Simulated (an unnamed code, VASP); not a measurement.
**TiTe2 in two plane-wave programs**

Wanted: the spread between two codes on one cell, functional and k mesh. The cell is taken from a series of runs on this material, whose earlier steps may have relaxed, scaled, displaced or heated it; both programs get it as it stands.

Calculated with the unnamed code; plane waves, with VASP 6.6.1 beside it; PBE.

**1. Starting point**

The cell holds 3 atoms: 1 Ti and 2 Te. Cell: a = 3.748 Å, b = 3.861 Å, c = 31.000 Å, α = 90.0°, β = 90.0°, γ = 119.0°. Vacuum lies along c.

Structure file:

```xyz
3
Lattice="3.7479 0.0000 0.0000 -1.8739 3.3756 0.0000 0.0000 0.0000 31.0000" Properties=species:S:1:pos:R:3
Ti    0.0000    2.2651   10.0000
Te    1.8739    1.1179   11.7655
Te    1.8739    1.1179    8.2345
```

**2. VASP: zone-centre phonons, PBE, pair 1**

Second derivatives magnify differences that forces hide, and they need a tight electronic threshold.

Lines of VASP's logs that name or quote its potential files are left out.

File INCAR:

```
SYSTEM = TiTe2
PREC = Accurate
ENCUT = 500
EDIFF = 1E-08
NELM = 120
ISMEAR = 0
SIGMA = 0.01
LREAL = .FALSE.
ALGO = Normal
GGA = PE
NBANDS = 18
LASPH = .TRUE.
LORBIT = 11
LWAVE = .FALSE.
LCHARG = .FALSE.
ISIF = 2
LDIPOL = .TRUE.
IDIPOL = 3
DIPOL = 0.5 0.5 0.323
LVHAR = .TRUE.
IBRION = 8
GGA_COMPAT = .FALSE.
EFERMI = MIDGAP
NELMDL = -8
KPAR = 2
```

File POSCAR:

```
TiTe2
1.0
    3.7478685862      0.0000000000      0.0000000000
   -1.8739342931      3.3755793820      0.0000000000
    0.0000000000      0.0000000000     31.0000000000
Ti Te
1 2
Direct
    0.3355071023      0.6710142046      0.3225806452
    0.6655797822      0.3311595643      0.3795337980
    0.6655797822      0.3311595643      0.2656274924
```

File KPOINTS:

```
Automatic mesh
0
Gamma
12 12 1
0 0 0
```

PAW data sets: Ti_sv and Te (PBE family, release 64).

Launch:

```console
> mpirun -np 2 vasp_std
```

Numbers of over 12 decimals in the logs are rounded to 6 here.

The program printed:

```text
[banner, memory and clock lines left out]
running    2 mpi-ranks, on    1 nodes
 distrk:  each k-point on    1 cores,    2 groups
 distr:  one band on    1 cores,    1 groups

 POSCAR found type information on POSCAR TiTe
 POSCAR found :  2 types and       3 ions
 LDA part: xc-table for (Slater+PW92), standard interpolation
 POSCAR, INCAR and KPOINTS ok, starting setup
 FFT: planning ... GRIDC
 FFT: planning ... GRID_SOFT
 FFT: planning ... GRID
 WAVECAR not read
 entering main loop
       N       E                     dE             d eps       ncg     rms          rms(c)
DAV:   1     0.145726348738E+03    0.14573E+03   -0.98173E+03  1900   0.930E+02
DAV:   2     0.139690310222E+01   -0.14433E+03   -0.14211E+03  2096   0.216E+02
DAV:   3    -0.172061479926E+02   -0.18603E+02   -0.18537E+02  2878   0.708E+01
DAV:   4    -0.182744200028E+02   -0.10683E+01   -0.10634E+01  2116   0.165E+01
DAV:   5    -0.183866095589E+02   -0.11219E+00   -0.11210E+00  2384   0.417E+00
DAV:   6    -0.183876101720E+02   -0.10006E-02   -0.10005E-02  2086   0.517E-01
DAV:   7    -0.183876461976E+02   -0.36026E-04   -0.36025E-04  2426   0.849E-02
DAV:   8    -0.183876464769E+02   -0.27922E-06   -0.27914E-06  2100   0.829E-03    0.117E+01
DAV:   9    -0.192796665835E+02   -0.89202E+00   -0.49236E+01  1862   0.405E+01    0.190E+01
DAV:  10    -0.165174770482E+02    0.27622E+01   -0.59681E+01  2086   0.415E+01    0.703E+00
DAV:  11    -0.160404036225E+02    0.47707E+00   -0.14649E+00  1706   0.791E+00    0.373E+00
DAV:  12    -0.158643214272E+02    0.17608E+00   -0.16551E+00  2194   0.838E+00    0.190E+00
DAV:  13    -0.158637739718E+02    0.54746E-03   -0.38372E-01  1656   0.496E+00    0.115E+00
DAV:  14    -0.158492856814E+02    0.14488E-01   -0.98800E-02  1662   0.238E+00    0.325E-01
[...]
DAV:  26    -0.158488813045E+02   -0.14654E-05   -0.31048E-08  1640   0.907E-04    0.272E-04
DAV:  27    -0.158488828896E+02   -0.15851E-05   -0.40350E-08  1524   0.614E-04    0.436E-04
DAV:  28    -0.158488831496E+02   -0.26002E-06   -0.63509E-10  1342   0.285E-04    0.305E-04
DAV:  29    -0.158488836931E+02   -0.54342E-06   -0.64156E-09  1256   0.298E-04    0.754E-05
DAV:  30    -0.158488837951E+02   -0.10204E-06    0.13535E-10  1244   0.144E-04    0.834E-05
DAV:  31    -0.158488838658E+02   -0.70733E-07    0.21676E-10  1150   0.165E-04    0.202E-05
DAV:  32    -0.158488838827E+02   -0.16870E-07    0.80332E-10   922   0.525E-05    0.174E-05
DAV:  33    -0.158488838894E+02   -0.66711E-08    0.87988E-10   886   0.314E-05
   1 F= -.15848884E+02 E0= -.15848884E+02  d E =-.455479E-43
 Linear response reoptimize wavefunctions to high precision
DAV:   1    -0.158488838912E+02   -0.18063E-08    0.91537E-10  1100   0.203E-05
DAV:   2    -0.158488838911E+02    0.32742E-10    0.93540E-10   902   0.722E-06
 Linear response DOF=           6
 Linear response progress:
  Degree of freedom:   1/  6
       N       E                     dE             d eps       ncg     rms          rms(c)
RMM:   1    -0.735696187096E+00   -0.73570E+00    0.98365E+00  2699   0.132E+02
RMM:   2    -0.699385836985E+00    0.36310E-01   -0.35131E-01  4426   0.459E+00    0.208E-01
RMM:   3    -0.696879344772E+00    0.25065E-02   -0.21383E-02  4997   0.938E-01    0.111E-01
RMM:   4    -0.697296201310E+00   -0.41686E-03   -0.16639E-02  5628   0.470E-01    0.414E-02
RMM:   5    -0.698525609623E+00   -0.12294E-02   -0.92145E-04  5867   0.147E-01    0.231E-02
RMM:   6    -0.699393213023E+00   -0.86760E-03   -0.25514E-04  5415   0.728E-02    0.156E-02
RMM:   7    -0.699409008789E+00   -0.15796E-04   -0.42908E-05  5554   0.358E-02    0.357E-03
RMM:   8    -0.699306425530E+00    0.10258E-03   -0.13452E-05  6153   0.163E-02    0.134E-03
RMM:   9    -0.699336115858E+00   -0.29690E-04   -0.52386E-06  6336   0.705E-03    0.338E-04
RMM:  10    -0.699339266174E+00   -0.31503E-05   -0.27621E-06  6666   0.346E-03    0.254E-04
RMM:  11    -0.699351431088E+00   -0.12165E-04   -0.24376E-06  5908   0.205E-03    0.105E-04
[...]
RMM:  35    -0.705401259557E+00   -0.36067E-08   -0.26997E-07  1088   0.101E-04    0.740E-06
RMM:  36    -0.705401263618E+00   -0.40609E-08   -0.25152E-07   831   0.969E-05    0.871E-06
RMM:  37    -0.705401268214E+00   -0.45967E-08   -0.23445E-07   973   0.934E-05    0.982E-06
RMM:  38    -0.705401271814E+00   -0.35998E-08   -0.21866E-07   848   0.901E-05    0.110E-05
RMM:  39    -0.705401275157E+00   -0.33432E-08   -0.20392E-07   897   0.869E-05    0.121E-05
RMM:  40    -0.705401278149E+00   -0.29914E-08   -0.19030E-07   859   0.838E-05    0.132E-05
RMM:  41    -0.705401280924E+00   -0.27751E-08   -0.17757E-07   880   0.809E-05    0.143E-05
RMM:  42    -0.705401283465E+00   -0.25409E-08   -0.16577E-07   857   0.781E-05    0.153E-05
RMM:  43    -0.705401285838E+00   -0.23736E-08   -0.15477E-07   848   0.755E-05    0.163E-05
RMM:  44    -0.705401288158E+00   -0.23193E-08   -0.14454E-07   843   0.729E-05    0.172E-05
RMM:  45    -0.705401290136E+00   -0.19786E-08   -0.13501E-07   841   0.705E-05    0.182E-05
 first order change of Fermi-energy   0.69802E+00
 force on displaced ion       1 direction 2 :   0.000  -5.769   0.000
 Linear response progress:
  Degree of freedom:   3/  6
       N       E                     dE             d eps       ncg     rms          rms(c)
[...]
RMM:  21    -0.720235968226E+00   -0.50685E-07   -0.12696E-06  3569   0.853E-04    0.206E-05
RMM:  22    -0.720235963252E+00    0.49736E-08   -0.10699E-06  3207   0.766E-04    0.568E-05
RMM:  23    -0.720236063272E+00   -0.10002E-06   -0.92166E-07  3137   0.695E-04    0.442E-05
RMM:  24    -0.720236114654E+00   -0.51383E-07   -0.77251E-07  3290   0.616E-04    0.475E-05
RMM:  25    -0.720236145486E+00   -0.30832E-07   -0.68704E-07  3277   0.553E-04    0.517E-05
 first order change of Fermi-energy  -0.44998E-01
 force on displaced ion       1 direction 3 :   0.000  -0.018 -23.529
 Linear response progress:
  Degree of freedom:   4/  6
       N       E                     dE             d eps       ncg     rms          rms(c)
RMM:   1    -0.422976647742E-01   -0.42298E-01    0.17182E-02  6447   0.101E+00
RMM:   2    -0.414194790737E-01    0.87819E-03   -0.36041E-03  5490   0.317E-01    0.756E-02
RMM:   3    -0.416527560401E-01   -0.23328E-03   -0.72829E-04  6225   0.119E-01    0.427E-02
RMM:   4    -0.417465030248E-01   -0.93747E-04   -0.13534E-04  6651   0.484E-02    0.323E-02
RMM:   5    -0.419303633259E-01   -0.18386E-03   -0.44475E-05  5720   0.358E-02    0.424E-03
RMM:   6    -0.419287806090E-01    0.15827E-05   -0.12109E-05  6781   0.146E-02    0.371E-03
RMM:   7    -0.419259975507E-01    0.27831E-05   -0.39730E-06  6519   0.724E-03    0.234E-03
RMM:   8    -0.419243364760E-01    0.16611E-05   -0.12800E-06  6324   0.417E-03    0.460E-04
RMM:   9    -0.419253759015E-01   -0.10394E-05   -0.23987E-06  7110   0.199E-03    0.261E-04
RMM:  10    -0.419256064209E-01   -0.23052E-06    0.18336E-06  7167   0.934E-04    0.140E-04
RMM:  11    -0.419257480990E-01   -0.14168E-06   -0.64753E-07  7078   0.501E-04    0.553E-05
RMM:  12    -0.419257225900E-01    0.25509E-07    0.76609E-07  7206   0.278E-04    0.235E-05
RMM:  13    -0.419257263828E-01   -0.37928E-08   -0.19605E-07  7263   0.149E-04    0.107E-05
RMM:  14    -0.419257322676E-01   -0.58848E-08    0.16438E-07  7119   0.833E-05    0.474E-06
RMM:  15    -0.419257320414E-01    0.22626E-09   -0.77505E-08  7254   0.465E-05    0.171E-06
 first order change of Fermi-energy  -0.29840E-03
 force on displaced ion       2 direction 1 :  -1.804   0.022  -0.002
 Linear response progress:
  Degree of freedom:   5/  6
       N       E                     dE             d eps       ncg     rms          rms(c)
RMM:   1    -0.433287914024E-01   -0.43329E-01    0.19211E-02  3721   0.102E+00
RMM:   2    -0.423209673531E-01    0.10078E-02   -0.37922E-03  3203   0.320E-01    0.757E-02
RMM:   3    -0.425389269929E-01   -0.21796E-03   -0.73477E-04  3605   0.122E-01    0.431E-02
RMM:   4    -0.426270521351E-01   -0.88125E-04   -0.13812E-04  3822   0.514E-02    0.335E-02
RMM:   5    -0.427673393496E-01   -0.14029E-03   -0.45884E-05  3194   0.447E-02    0.250E-02
RMM:   6    -0.428045547161E-01   -0.37215E-04   -0.19120E-05  3179   0.351E-02    0.505E-03
RMM:   7    -0.428024511049E-01    0.21036E-05   -0.77993E-06  4052   0.132E-02    0.331E-03
RMM:   8    -0.427985386626E-01    0.39124E-05   -0.14550E-06  4082   0.505E-03    0.854E-04
RMM:   9    -0.427986770601E-01   -0.13840E-06   -0.19029E-06  4117   0.232E-03    0.295E-04
RMM:  10    -0.427987955349E-01   -0.11847E-06   -0.10673E-06  4165   0.113E-03    0.204E-04
RMM:  11    -0.427991168220E-01   -0.32129E-06   -0.35973E-08  4163   0.620E-04    0.766E-05
RMM:  12    -0.427992802783E-01   -0.16346E-06    0.15539E-07  4134   0.342E-04    0.292E-05
RMM:  13    -0.427992912954E-01   -0.11017E-07    0.47331E-08  4208   0.193E-04    0.195E-05
RMM:  14    -0.427992790948E-01    0.12201E-07   -0.95104E-08  4206   0.103E-04    0.924E-06
RMM:  15    -0.427992897106E-01   -0.10616E-07   -0.29978E-08  3853   0.633E-05    0.878E-06
RMM:  16    -0.427992777813E-01    0.11929E-07   -0.35094E-08  4061   0.361E-05    0.397E-06
RMM:  17    -0.427992936384E-01   -0.15857E-07    0.63968E-09  3740   0.235E-05    0.351E-06
RMM:  18    -0.427992927533E-01    0.88502E-09   -0.28203E-10  3890   0.142E-05    0.283E-06
 first order change of Fermi-energy  -0.34888E+00
 force on displaced ion       2 direction 2 :  -0.000  -2.136   0.202
 Linear response progress:
  Degree of freedom:   6/  6
       N       E                     dE             d eps       ncg     rms          rms(c)
RMM:   1    -0.105247175317E+00   -0.10525E+00   -0.81533E-02  3331   0.207E+00
RMM:   2    -0.779826780553E-01    0.27264E-01   -0.17545E-02  3282   0.526E-01    0.257E-01
RMM:   3    -0.747463823400E-01    0.32363E-02   -0.15320E-02  3202   0.441E-01    0.203E-01
RMM:   4    -0.726593503993E-01    0.20870E-02   -0.20834E-03  2867   0.285E-01    0.876E-02
RMM:   5    -0.725716764341E-01    0.87674E-04   -0.48718E-04  3047   0.159E-01    0.650E-02
RMM:   6    -0.726033423913E-01   -0.31666E-04   -0.15903E-04  3223   0.788E-02    0.367E-02
RMM:   7    -0.727178096731E-01   -0.11447E-03   -0.70953E-05  3738   0.392E-02    0.119E-02
RMM:   8    -0.727848346528E-01   -0.67025E-04   -0.21185E-05  3955   0.194E-02    0.435E-03
RMM:   9    -0.728401294399E-01   -0.55295E-04   -0.69897E-06  3522   0.959E-03    0.147E-03
RMM:  10    -0.728646267321E-01   -0.24497E-04   -0.22539E-06  3855   0.474E-03    0.878E-04
RMM:  11    -0.728998003683E-01   -0.35174E-04   -0.21946E-06  3566   0.337E-03    0.581E-04
RMM:  12    -0.729038474600E-01   -0.40471E-05   -0.22552E-06  3766   0.162E-03    0.232E-04
RMM:  13    -0.729118412300E-01   -0.79938E-05   -0.18175E-06  3587   0.123E-03    0.138E-04
RMM:  14    -0.729135252852E-01   -0.16841E-05   -0.11670E-06  3698   0.854E-04    0.100E-04
[...]
RMM:  18    -0.729107322733E-01    0.45407E-06   -0.37484E-09  3914   0.111E-04    0.204E-05
RMM:  19    -0.729102553962E-01    0.47688E-06   -0.18149E-07  3713   0.783E-05    0.119E-05
RMM:  20    -0.729101862967E-01    0.69099E-07   -0.93781E-08  3986   0.416E-05    0.881E-06
RMM:  21    -0.729101392647E-01    0.47032E-07   -0.76301E-08  3879   0.250E-05    0.505E-06
RMM:  22    -0.729101654238E-01   -0.26159E-07   -0.41079E-08  3936   0.128E-05    0.283E-06
RMM:  23    -0.729102043749E-01   -0.38951E-07   -0.32126E-08  3890   0.791E-06    0.155E-06
RMM:  24    -0.729102420560E-01   -0.37681E-07   -0.13622E-08  3559   0.571E-06    0.124E-06
RMM:  25    -0.729102490039E-01   -0.69478E-08   -0.83544E-09  3154   0.286E-06    0.501E-07
 first order change of Fermi-energy   0.66311E+00
 force on displaced ion       2 direction 3 :  -0.000   0.246  -3.484
 Linear response finished
```

From OUTCAR (step 2):

```text
ion  position               nearest neighbor table
   1  0.336  0.671  0.323-   2 2.82   3 2.82   2 2.82   3 2.82   2 2.84   3 2.84
   2  0.666  0.331  0.380-   1 2.82   1 2.82   1 2.84   3 3.53
   3  0.666  0.331  0.266-   1 2.82   1 2.82   1 2.84   2 3.53

  LATTYP: Found a base centered orthorhombic cell.
 ALAT       =     3.7478685862
 B/A-ratio  =     1.8013328399
 C/A-ratio  =     8.2713679221

 Subroutine GETGRP returns: Found  4 space group operations
 (whereof  2 operations were pure point group operations)

The static configuration has the point symmetry C_1h.
 The point group associated with its full space group is C_2v.

 Found     43 irreducible k-points:

   k-points           NKPTS =     43   k-points in BZ     NKDIM =     43   number of bands    NBANDS=     18

   dimension x,y,z NGX =    28 NGY =   28 NGZ =  240
   dimension x,y,z NGXF=    56 NGYF=   56 NGZF=  480

   ENCUT  =  500.0 eV  36.75 Ry    6.06 a.u.   6.83  7.04 56.52*2*pi/ulx,y,z

   NELECT =      24.0000    total number of electrons

 k-points in reciprocal lattice and weights: Automatic mesh
   0.00000000  0.00000000  0.00000000       0.007
   0.08333333  0.00000000  0.00000000       0.028
   0.16666667  0.00000000  0.00000000       0.028
   0.25000000  0.00000000  0.00000000       0.028
   0.33333333  0.00000000  0.00000000       0.028
   0.41666667 -0.00000000  0.00000000       0.028
   0.50000000  0.00000000  0.00000000       0.014
   0.00000000  0.08333333  0.00000000       0.014
   0.08333333  0.08333333  0.00000000       0.028
[...]
0.16666667  0.41666667  0.00000000       0.014
   0.00000000  0.50000000  0.00000000       0.007

 dipolmoment           0.000000      0.000000     -0.000000 electrons x Angstroem

 average (electrostatic) potential at core
       1 -84.2521       2 -96.5608       3 -96.5608

  Total       -0.5058710     -1.6426670      0.0400622      0.0000000      0.0000000      0.0000000
  in kB       -2.0665978     -6.7106677      0.1636632      0.0000000      0.0000000      0.0000000
  external PRESSURE =      -2.8712008 kB  Pullay stress =       0.0000000 kB

  energy-cutoff  :      500.00
  volume of cell :      392.19
      direct lattice vectors                 reciprocal lattice vectors
     3.747868586  0.000000000  0.000000000     0.266818320  0.148122720  0.000000000
    -1.873934293  3.375579382  0.000000000     0.000000000  0.296245440  0.000000000
     0.000000000  0.000000000 31.000000000     0.000000000  0.000000000  0.032258065

 POSITION                                       TOTAL-FORCE (eV/Angst)
 -----------------------------------------------------------------------------------
      0.00000      2.26506     10.00000         0.000000      0.001829      0.000000
      1.87393      1.11786     11.76555        -0.000000     -0.000915      0.015227
      1.87393      1.11786      8.23445        -0.000000     -0.000915     -0.015227
 -----------------------------------------------------------------------------------
    total drift:                                0.000000     -0.000134     -0.000053

 Eigenvectors and eigenvalues of the dynamical matrix
 ----------------------------------------------------

   1 f  =   11.090080 THz    69.681030 2PiTHz  369.925264 cm-1    45.864867 meV
             X         Y         Z           dx          dy          dz
      0.000000  2.265062 10.000000    -0.000000    0.000000    0.988974
      1.873934  1.117855 11.765548     0.000000    0.005868   -0.104549
      1.873934  1.117855  8.234452     0.000000   -0.005868   -0.104549

   2 f  =    5.922071 THz    37.209468 2PiTHz  197.539015 cm-1    24.491705 meV
             X         Y         Z           dx          dy          dz
      0.000000  2.265062 10.000000     0.000000   -0.915248    0.000000
      1.873934  1.117855 11.765548    -0.000000    0.281002   -0.046885
      1.873934  1.117855  8.234452    -0.000000    0.281002    0.046885

   3 f  =    5.529332 THz    34.741820 2PiTHz  184.438674 cm-1    22.867471 meV
             X         Y         Z           dx          dy          dz
      0.000000  2.265062 10.000000    -0.917572   -0.000000   -0.000000
      1.873934  1.117855 11.765548     0.281124   -0.000000   -0.000000
      1.873934  1.117855  8.234452     0.281124   -0.000000    0.000000

   4 f  =    4.373275 THz    27.478094 2PiTHz  145.876736 cm-1    18.086402 meV
             X         Y         Z           dx          dy          dz
      0.000000  2.265062 10.000000    -0.000000   -0.060716   -0.000000
      1.873934  1.117855 11.765548     0.000000    0.018842    0.705551
      1.873934  1.117855  8.234452    -0.000000    0.018842   -0.705551

   5 f  =    1.622096 THz    10.191931 2PiTHz   54.107304 cm-1     6.708448 meV
             X         Y         Z           dx          dy          dz
      0.000000  2.265062 10.000000    -0.000000   -0.000000    0.012070
      1.873934  1.117855 11.765548     0.000000   -0.706841    0.017414
      1.873934  1.117855  8.234452    -0.000000    0.706841    0.017414

   6 f  =    1.442020 THz     9.060477 2PiTHz   48.100601 cm-1     5.963712 meV
             X         Y         Z           dx          dy          dz
      0.000000  2.265062 10.000000    -0.000000   -0.000000   -0.000000
      1.873934  1.117855 11.765548    -0.707107   -0.000000   -0.000000
      1.873934  1.117855  8.234452     0.707107    0.000000   -0.000000

   7 f/i=    0.000628 THz     0.003945 2PiTHz    0.020941 cm-1     0.002596 meV
             X         Y         Z           dx          dy          dz
      0.000000  2.265062 10.000000     0.397569   -0.000000   -0.000000
      1.873934  1.117855 11.765548     0.648822   -0.000000    0.000000
      1.873934  1.117855  8.234452     0.648822   -0.000000   -0.000000

   8 f/i=    0.005390 THz     0.033866 2PiTHz    0.179790 cm-1     0.022291 meV
             X         Y         Z           dx          dy          dz
      0.000000  2.265062 10.000000     0.000000    0.398289    0.000000
      1.873934  1.117855 11.765548     0.000000    0.648601   -0.000184
      1.873934  1.117855  8.234452     0.000000    0.648601    0.000184

   9 f/i=    2.955776 THz    18.571686 2PiTHz   98.594062 cm-1    12.224100 meV
             X         Y         Z           dx          dy          dz
      0.000000  2.265062 10.000000    -0.000000    0.000000   -0.147594
      1.873934  1.117855 11.765548    -0.000000   -0.018483   -0.699118
      1.873934  1.117855  8.234452    -0.000000    0.018483   -0.699118

 ELASTIC MODULI CONTR FROM IONIC RELAXATION (kBar)
 Direction    XX          YY          ZZ          XY          YZ          ZX
 --------------------------------------------------------------------------------
 XX         -30.7623    -14.2025    -73.4257      0.0000      0.0000      0.0000
 YY         -14.2025    -24.3118    -70.2816      0.0000      0.0000     -0.0000
 ZZ         -73.4257    -70.2816   -249.8102      0.0000      0.0000      0.0000
 XY           0.0000      0.0000      0.0000    -12.5939      0.0000     -0.0000
 YZ           0.0000      0.0000      0.0000      0.0000    -37.5444      0.0000
 ZX           0.0000     -0.0000      0.0000     -0.0000      0.0000    -18.2975
 --------------------------------------------------------------------------------

 vacuum level on the upper side and lower side of the slab         2.428         2.428
```

This run has no spin polarisation, so a moment on Ti, if there is one, isn't seen. The gap is read on the k-mesh alone, so it is an upper bound where the band edges lie off the mesh. Energies printed during the response cycles are not total energies of the cell.

**A fault in the set-up: the dipole correction in a response run**

The input of VASP's phonon run in step 2 combines linear response (IBRION = 8) with the dipole correction (LDIPOL). VASP doesn't warn of that, but in this version the combination can spoil the modes that move atoms along the normal. The modes show it: a free slab can be moved in any direction at no cost, so three of them must be zero, yet only two lie within 10 cm⁻¹ of zero.

The rerun leaves the dipole correction out. Changes to INCAR:

```diff
-LDIPOL = .TRUE.
-IDIPOL = 3
-DIPOL = 0.5 0.5 0.323
-LVHAR = .TRUE.
-KPAR = 2
+KPAR = 16
```

KPAR shares the k points among the ranks. Before and after:

| run | LDIPOL |
| --- | --- |
| first run | on |
| rerun | off |
| finite displacements | on |

The modes in cm⁻¹, with imaginary ones negative and each column sorted, so that a row need not be the same vibration throughout:

| no. | first run | rerun | finite displacements |
| --- | --- | --- | --- |
| 1 | -98.6 | -0.2 | -0.1 |
| 2 | -0.2 | 0.0 | 0.0 |
| 3 | 0.0 | 0.0 | 0.0 |
| 4 | 48.1 | 48.1 | 48.0 |
| 5 | 54.1 | 53.9 | 53.9 |
| 6 | 145.9 | 145.9 | 145.9 |
| 7 | 184.4 | 184.4 | 184.5 |
| 8 | 197.5 | 197.5 | 197.8 |
| 9 | 369.9 | 242.2 | 241.3 |

Finite displacements (IBRION = 6) are an independent check, and do work with the dipole correction. Row by row, the rerun and that check differ by at most 1.0 cm⁻¹. Differences are taken before rounding. The first run was on 2 MPI ranks of Intel Xeon 6975P-C (Granite Rapids), shared host. The new runs used another build of VASP 6.6.1, on 16 MPI ranks of AMD EPYC (Zen 4) in a virtual machine, shared host.

Row by row, the first run and the rerun differ most at no. 1 (-98.6 against -0.2 cm⁻¹) and no. 9 (369.9 against 242.2 cm⁻¹). The new values replace the first ones. The other numbers above are still those of the first settings.

[end of part 1 of 2]

[Lines on the potential files, build, host, timing and source positions are cut from VASP's logs without a mark.]

[Logs are printed without paths, hosts, clocks, repeated set-up lines and the standing remarks that a program may print on its own settings, such as how far it seeks lower states.]

[Hosts, paths, dates, database ids (printed as entryN), source tags and the programs' standing remarks are cut or masked in the printed files.]

[VASP runs that did not converge can be left out without a line of their own.]
